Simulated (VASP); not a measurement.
# MgGaC4N4: single point with PBE

Crystal: MgGaC4N4.

```
CELL_PARAMETERS angstrom
5.97987 0.00000 0.00000
0.00000 5.97987 0.00000
0.00000 0.00000 5.97987
ATOMIC_POSITIONS crystal
Mg 0.50000 0.50000 0.50000
Ga 0.00000 0.00000 0.00000
C 0.18979 0.18979 0.18979
C 0.18979 0.81021 0.81021
C 0.81021 0.18979 0.81021
C 0.81021 0.81021 0.18979
N 0.30296 0.30296 0.30296
N 0.30296 0.69704 0.69704
N 0.69704 0.30296 0.69704
N 0.69704 0.69704 0.30296
```

- Program: VASP 6.6.1
- Task: single point
- Functional: PBE
- Potentials or basis: VASP PAW PBE potentials, release 64 (Mg_sv, Ga_d, C, N)
- Cutoff: 600 eV
- k mesh: 4 × 4 × 4
- Occupations: gaussian, width 0.1 eV
- Spin: no spin polarisation

```
Pressure               : 0.4 GPa
Largest force          : 0.328 eV/Å
Band gap on the k mesh : zero (an odd number of electrons rules out a gap without spin polarisation)
```

Forces in eV/Å, atoms in the order of the input:
```
Mg   0.000  0.000  0.000
Ga   0.000  0.000  0.000
C   -0.186 -0.186 -0.186
C   -0.186  0.186  0.186
C    0.186 -0.186  0.186
C    0.186  0.186 -0.186
N    0.189  0.189  0.189
N    0.189 -0.189 -0.189
N   -0.189  0.189 -0.189
N   -0.189 -0.189  0.189
```

Levels at points of the mesh, in eV from the Fermi level:
```tsv
k point	band 26	band 27	band 28	band 29	band 30	band 31	band 32	band 33
(0.00, 0.00, 0.00)	-6.43	-6.43	-6.43	-6.43	-0.15	-0.15	-0.15	0.64
(0.50, 0.00, 0.00)	-6.49	-6.49	-6.25	-6.25	0.12	0.12	0.15	0.54
(0.50, 0.50, 0.00)	-6.44	-6.40	-6.32	-6.32	0.16	0.47	0.48	0.48
(0.50, 0.50, 0.50)	-6.52	-6.31	-6.31	-6.31	0.35	0.35	0.35	0.70
```

Run time: 65 s on 1 thread of Intel(R) Xeon(R) 6975P-C (Granite Rapids) (shared host), peak memory 0.38 GiB.

Caveat: the cutoff is under 1.25 times the usual one of these potentials, so pressure, stress and relaxed cells hold a basis-set (Pulay) error.

Refining the calculation:

A setting needs another look in the VASP run above. ENCUT = 600 eV leaves little margin over the default cutoff (ENMAX) of the Mg_sv potential. An incomplete basis shows most in the stress, where it acts as a false pressure (Pulay stress), and so also in a relaxed cell. The usual choice for stresses is about 1.3 times the largest ENMAX.

So the calculation was run again with this line in the INCAR, all else as before:

```
ENCUT = 650
```

|  | first run | second run |
| --- | --- | --- |
| pressure (GPa) | 0.42 | 0.36 |
| largest force on an atom (eV/Å) | 0.328 | 0.327 |

Here the changes are small in absolute terms, which could only be known by checking.

Both runs used VASP 6.6.1, the later one in a build with local bug fixes that don't change this comparison. The second took 93 s on one core of an Intel Xeon 6975P-C, on a shared host.

Launch command:

```sh
cat potpaw_PBE.64/Mg_sv/POTCAR potpaw_PBE.64/Ga_d/POTCAR potpaw_PBE.64/C/POTCAR potpaw_PBE.64/N/POTCAR > POTCAR
mpirun -np 1 vasp_std > vasp.out
```
